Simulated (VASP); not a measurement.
Runs of VASP 6.6.1 on SnTe5. The structure is that of space group P4/mmm (No. 123), or close to it. The cells are those of the table. 

```csv
task,cell,k mesh,cutoff (eV),gap on the mesh (eV),pressure (GPa),relaxed volume (Å³/atom),largest force (eV/Å)
single point,"a = 3.777, b = 3.777, c = 12.091 Å, 6 atoms",6 × 6 × 1,520,none,0.0,-,0.02
single point,"a = 3.692, b = 3.692, c = 15.639 Å, 6 atoms",6 × 6 × 1,520,none,(b),-,(a)
relaxation of cell and atoms,"relaxed from a = 3.777, b = 3.777, c = 12.091 Å, 6 atoms",4 × 4 × 2,600,-,-0.1,29.09,0.02
relaxation of cell and atoms,"relaxed from a = 3.692, b = 3.692, c = 15.639 Å, 6 atoms",6 × 6 × 1,600,-,0.0,28.78,0.03
single point,"a = 3.891, b = 3.891, c = 11.419 Å, 6 atoms",10 × 10 × 4,520,none,-0.1,-,-
single point,"a = 3.847, b = 3.847, c = 11.796 Å, 6 atoms",4 × 4 × 2,520,none,-0.1,-,0.01
```

Alike in all rows: level PBE; potentials or basis VASP PAW PBE potentials, release 64 (Sn_d, Te); no spin polarisation; smearing gaussian 0.1 eV.

**Question.** Estimate the missing entries.

**Answer.** (a) 0.24; (b) -6.4.

Caveats: some runs use coarse meshes; spin-orbit coupling is left out, which moves the levels of the heavy elements; the bands computed are all filled at some k points, so no gap is given (some runs); the volume moved by over 15 % at a fixed basis, so the end points are rough (some runs).

A k mesh can miss the band edges, and the runs leave out spin-orbit coupling on Sn, Te.

A gap of «none» marks levels without a gap at the run's occupations.

Wall times with 6 atoms in the input: PBE single point (4 runs), 2.1 to 11 min each; PBE cell relaxation (2 runs), 10 to 17 min each. They ran on one MPI rank of Intel Xeon 6975P-C. Launch command: `mpirun -np 1 vasp_std > vasp.out`. This isn't a like-for-like benchmark. The hosts were shared with other jobs, which can slow a run.

Checking the settings:

There is a warning in the output of some of the VASP runs behind these results:

```
Your highest band is occupied at some k-points! Unless you are
performing a calculation for an insulator or semiconductor, without
unoccupied bands, you have included TOO FEW BANDS!! Please increase
the parameter NBANDS in file INCAR to ensure that the highest band
is unoccupied at all k-points. It is always recommended to include
a few unoccupied bands to accelerate the convergence of
molecular-dynamics runs (even for insulators or semiconductors),
since the presence of unoccupied bands improves wavefunction
prediction and helps to suppress 'band-crossings'.
```

With so few bands the highest one wasn't always empty. A run without an empty band can't tell whether further states should be occupied, and if they should, its results are off.

Each run in the table below was done again with the change shown and all else as before. The warning no longer appears. No other runs are compared here.

| run | change | quantity | first run | second run |
| --- | --- | --- | --- | --- |
| SnTe5, PBE, 6×6×1 mesh | NBANDS default → 37 | relaxed volume per atom (Å³) | 28.78 | 28.82 |
| SnTe5, PBE, 4×4×2 mesh | NBANDS default → 37 | relaxed volume per atom (Å³) | 29.09 | 29.09 |

The values in the table hardly move, which could only be known by checking.

All runs used VASP 6.6.1, the later ones in a build with local bug fixes. The second runs took 5.1 min to 18 min each on one core of an Intel Xeon, on a shared host.
